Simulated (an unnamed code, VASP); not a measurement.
# WO2 in two plane-wave programs

Aim: how closely do two programs agree when they are given the same cell, functional and k mesh? The cell is taken from a series of runs on this material, whose earlier steps may have relaxed, scaled, displaced or heated it; both programs get it as it stands.

Main program and level: unnamed code; plane waves, with VASP 6.6.1 beside it; LDA.

## Step 1: Starting point

The cell holds 3 atoms: 1 W and 2 O. Cell: a = 2.797 Å, b = 2.797 Å, c = 28.308 Å, α = 90.0°, β = 90.0°, γ = 120.0°. Vacuum lies along c.

## Step 2: unnamed code: zone-centre phonons, LDA

The unnamed code runs on its PAW soft_1 files.

Second derivatives magnify differences that forces hide, and they need a tight electronic threshold.

Input file input.yaml:

```yaml
crystal:
  lattice:
    - [2.7974662738, 0.0, 0.0]
    - [-1.3987331369, 2.4226768594, 0.0]
    - [0.0, 0.0, 28.308]
  atoms:
    - { symbol: W, position: [0.0, 0.0, 0.3532570298] }
    - { symbol: O, position: [0.3333333333, 0.6666666667, 0.396176396] }
    - { symbol: O, position: [0.6666666667, 0.3333333333, 0.3103376636] }
  periodic: [true, true, false]
kpoints:
  mp_grid: { grid: [18, 18, 1] }
hamiltonian:
  xc: lda
  pseudopotentials: { kind: paw, paw: { folder: soft_1 }, xc_functional: pbe }
scf:
  occupations: { method: methfessel_paxton, width: 0.2 }
output:
  eigenvalues: true
phonons:
  method: dfpt
```

On the command line:

```
dft run input.yaml --threads 4 --pin off --max-ram 16384MiB --backend cpu --events-out ev --progress --plain --runs-dir out
```

Numbers of over 12 decimals in the logs are rounded to 6 here.

The program printed:

```text
Warning: crystal.symmetry: narrowed to the stabiliser of the run's FFT grids — unitary ops 12 → 6. A phonons.method: dfpt run fills in the rows of the dynamical matrix that it does not solve by its symmetry operations, which is exact only for operations that map its FFT grids onto themselves: filled in by any other, the frequencies could depend on the order in which like atoms are typed, or, by more than the grids' own error, on where the crystal sits among the grids' points. Excluded: 6 operations. The run can therefore solve more perturbations, solve them on more k-points, or both, and cost more. [rest of the remark cut]
Engine: dft, x86_64-unknown-linux-gnu
Pseudopotentials: kind: paw
Pseudopotential: W, paw, valence charge 14, recommended cutoff 420 eV (normal), soft_1/W.paw
Pseudopotential: O, paw, valence charge 6, recommended cutoff 420 eV (normal), soft_1/O.paw
Functional definition: SPW92
  exchange = slater_x
  correlation = pw_c
Crystal: 3 atoms, lattice volume = 191.853 Å³
Basis set: ecut = 420 eV, 3779 PW (Γ), exchange–correlation on 40×40×384 points (8 copies of the dense FFT grid, shifted against one another)
Bands: 17, of which v1, the nominal top of the filled ones, is band 13 counted from 1 (12 counted from 0)
Symmetry: 12 space group operations
k-points: 91 of 324 (irreducible under 2 space group operations, time reversal used)
Non-local potential: W, projectors of the file, l = 0: 3, l = 1: 2, l = 2: 2, l = 3: 1
Non-local potential: O, projectors of the file, l = 0: 2, l = 1: 2, l = 2: 1
PAW form: soft (Blöchl's): semilocal exchange-correlation on the pseudo side does not see the compensation charge
PAW frozen core: W, regenerated for the run's functional, and the local potential with it (the file was generated under x = pbe(κ = 0.804, μ = 0.219515), c = pbe(β = 0.066725))
PAW frozen core: O, regenerated for the run's functional, and the local potential with it (the file was generated under x = pbe(κ = 0.804, μ = 0.219515), c = pbe(β = 0.066725))
PAW one-centre angular grid: W, 590 points (default); XC on 64 Gauss nodes
PAW one-centre angular grid: O, 110 points (default); XC on 64 Gauss nodes
Initial density: superposition of atomic densities (neutral atoms: chi_scale 0, normalization atom)
Initial wavefunctions: pseudopotential atomic-orbital guess
Functional: x = slater, c = lda
SCF iter   1: F=—  HF=-11243.204870 eV  |F-HF|=—  |Δ(HF+E_count)|=         —  Δρ=6.86e-2  dr2=9.78e0  ethr=3.10e-3  ⟨swp⟩=11.9  Hψ=13575  notcnv=0
preconditioner: auto → LDOS  [metal: Δε(μ)=0.048 eV  Ē_g=13.492 eV  σ=0.200 eV  W_gap=0.20  n_scr=16 (ndim 8)  ℏωp=11.4 eV  f_vac=0.798  D(μ)=1.75/eV (n_scr^D=10)  β→1.0]
SCF iter   2: F=—  HF=-11241.118796 eV  |F-HF|=—  |Δ(HF+E_count)|=    2.09e0  S|Δr|=    0.00e0  Δρ=2.78e-2  dr2=8.05e-1  ethr=3.10e-3  ⟨swp⟩=5.0  Hψ=5909  notcnv=0
SCF iter   3: F=—  HF=-11240.957485 eV  |F-HF|=—  |Δ(HF+E_count)|=   1.61e-1  S|Δr|=    0.00e0  Δρ=9.17e-3  dr2=1.19e-1  ethr=3.09e-3  ⟨swp⟩=4.0  Hψ=4383  notcnv=0
SCF iter   4: F=—  HF=-11240.933582 eV  |F-HF|=—  |Δ(HF+E_count)|=   2.39e-2  S|Δr|=    0.00e0  Δρ=3.18e-3  dr2=1.48e-2  ethr=4.58e-4  ⟨swp⟩=3.3  Hψ=3243  notcnv=0
SCF iter   5: F=—  HF=-11240.931452 eV  |F-HF|=—  |Δ(HF+E_count)|=   2.13e-3  S|Δr|=    0.00e0  Δρ=4.08e-4  dr2=1.91e-4  ethr=5.68e-5  ⟨swp⟩=3.4  Hψ=3385  notcnv=0
SCF iter   6: F=—  HF=-11240.931504 eV  |F-HF|=—  |Δ(HF+E_count)|=   5.21e-5  S|Δr|=    0.00e0  Δρ=1.02e-4  dr2=1.05e-5  ethr=7.36e-7  ⟨swp⟩=3.7  Hψ=3615  notcnv=0
SCF iter   7: F=—  HF=-11240.931512 eV  |F-HF|=—  |Δ(HF+E_count)|=   8.22e-6  S|Δr|=    0.00e0  Δρ=2.15e-5  dr2=5.46e-7  ethr=4.05e-8  ⟨swp⟩=3.7  Hψ=3921  notcnv=0
SCF iter   8: F=—  HF=-11240.931611 eV  |F-HF|=—  |Δ(HF+E_count)|=   9.92e-5  S|Δr|=    0.00e0  Δρ=7.00e-6  dr2=5.05e-8  ethr=2.10e-9  ⟨swp⟩=3.4  Hψ=3617  notcnv=0
SCF iter   9: F=—  HF=-11240.931611 eV  |F-HF|=—  |Δ(HF+E_count)|=   4.39e-8  S|Δr|=    0.00e0  Δρ=1.34e-6  dr2=1.81e-9  ethr=1.94e-10  ⟨swp⟩=3.8  Hψ=3857  notcnv=0
SCF iter  10: F=—  HF=-11240.931611 eV  |F-HF|=—  |Δ(HF+E_count)|=   5.60e-9  S|Δr|=    0.00e0  Δρ=1.57e-7  dr2=2.72e-11  ethr=6.95e-12  ⟨swp⟩=4.0  Hψ=3942  notcnv=0
SCF iter  11: F=-11240.931611 eV  HF=-11240.931611 eV  |F-HF|=2.00e-11  |Δ(HF+E_count)|=  2.24e-10  S|Δr|=    0.00e0  Δρ=2.43e-8  dr2=6.25e-13  ethr=1.00e-12  ⟨swp⟩=17.1  Hψ=14739  notcnv=0
SCF 1 converged in 11 iterations: F = -11240.931611 eV  dr2 = 6.25e-13
  greatest PAW one-centre occupation: 0.999 electrons in one spin orbital (limit 2), on the W atom at site 0 (counted from 0), in its partial waves of l = 0
DFPT response loops at Γ: preconditioner auto → none (partly filled bands, converged f_vac=0.810); β = 0.50; Broyden in place of MSR1
SCF converged after 11 iterations
Stability not checked: this state was not tested for a lower state beside it, because cold or Methfessel-Paxton smearing, or corrected tetrahedra, fill the levels in a way that the test cannot read (fill_not_monotonic; see scf.lower_state_search)
Free energy (F): -11240.931611 eV
Harris-Foulkes:  -11240.931611 eV  (|F-HF|=2.00e-11)
Internal energy: -11240.931613 eV  (E = F + TS)
E sigma→0 (E₀):  -11240.931612 eV
Entropy (-TS):   0.000001 eV (0.000 meV/atom)
Fermi energy:    -6.463498 eV
--- Per-component energies (eV) ---
  E_band       = -707.975567
  E_kinetic    = 759.899420
  E_local      = -55287.602791  (includes V_loc(G=0)·N_el)
  E_nonlocal   = 89.294652
  E_hartree    = 27198.978137
  E_xc         = -406.495821
  E_vxc        = -412.256711  (∫ρ·V_xc dr)
  E_paw        = -8627.443754  (= ΣΔE_a)
  E_vpaw       = -255.268189  (= ΣTr[D̂ρ^β])
  E_aug_tail   = 0.001762  (compensation charges beyond the density's cutoff)
  E_ewald      = 25031.959689
  E_core_change = 0.477092  (= ΣΔE_core)
  E_smearing   = 0.000001  (= −TS)
  E_closure    = -0.000000  (closes the sum)
  Σ components = -11240.931611   (vs F -11240.931611, Δ=0.00e0)
--- Band table (eV; the first three rows and the last of 91) ---
  k-point 0: bands = [... 9 lower, -10.8494, -9.7250, -9.7250, -6.8072, -6.8072, -6.0220, -2.3186, -1.7491]
  k-point 1: bands = [... 9 lower, -10.7209, -9.9854, -9.8285, -6.8283, -6.6825, -6.0005, -2.1526, -1.8684]
  k-point 2: bands = [... 9 lower, -10.6528, -10.4363, -10.0753, -6.9435, -6.3622, -5.9026, -2.1939, -1.6253]
  k-point 90: bands = [... 9 lower, -12.2940, -11.7060, -10.6620, -6.5875, -5.8953, -3.1785, -1.0674, -0.3227]
--- Phonons (Γ-DFPT): 6 representative perturbations + reference, on 91 of 324 k-points (Σ response iterations 32) ---
  ASR residual: 4.371e-5 → 0.000e0 eV/Å²; symmetrization residual: 6.553e-6 eV/Å²
  The last average, over the group as it would stand without the narrowing to the FFT grids, took up to 1.502e-6 eV/Å² of the zone centre's force constants
  ASR residual per site (eV/Å²): 4.37e-5 1.44e-5 1.41e-5
  Γ frequencies (cm⁻¹): 0.00 0.00 0.00 363.91 363.91 431.04 431.04 617.82 642.06
  non-analytic LO–TO correction: not included (Born effective charges unavailable; polar crystals: no LO–TO splitting at Γ)
```

Wall time 18 s (4 threads of AMD EPYC 9R45 (Zen 5), shared host); peak memory 1.2 GiB.

Reading the cycles: dr2 is the Hartree energy of the density residual (eV), the measure of convergence; HF is the Harris–Foulkes estimate of the energy, which meets the free energy F at convergence.

[end of part 1 of 2]

[Lines on the potential files, build, host, timing and source positions are cut from VASP's logs without a mark.]

[Logs are printed without paths, hosts, clocks, repeated set-up lines and the standing remarks that a program may print on its own settings, such as how far it seeks lower states.]

[Hosts, paths, dates, database ids (printed as entryN), source tags and the programs' standing remarks are cut or masked in the printed files.]

[VASP runs that did not converge can be left out without a line of their own.]
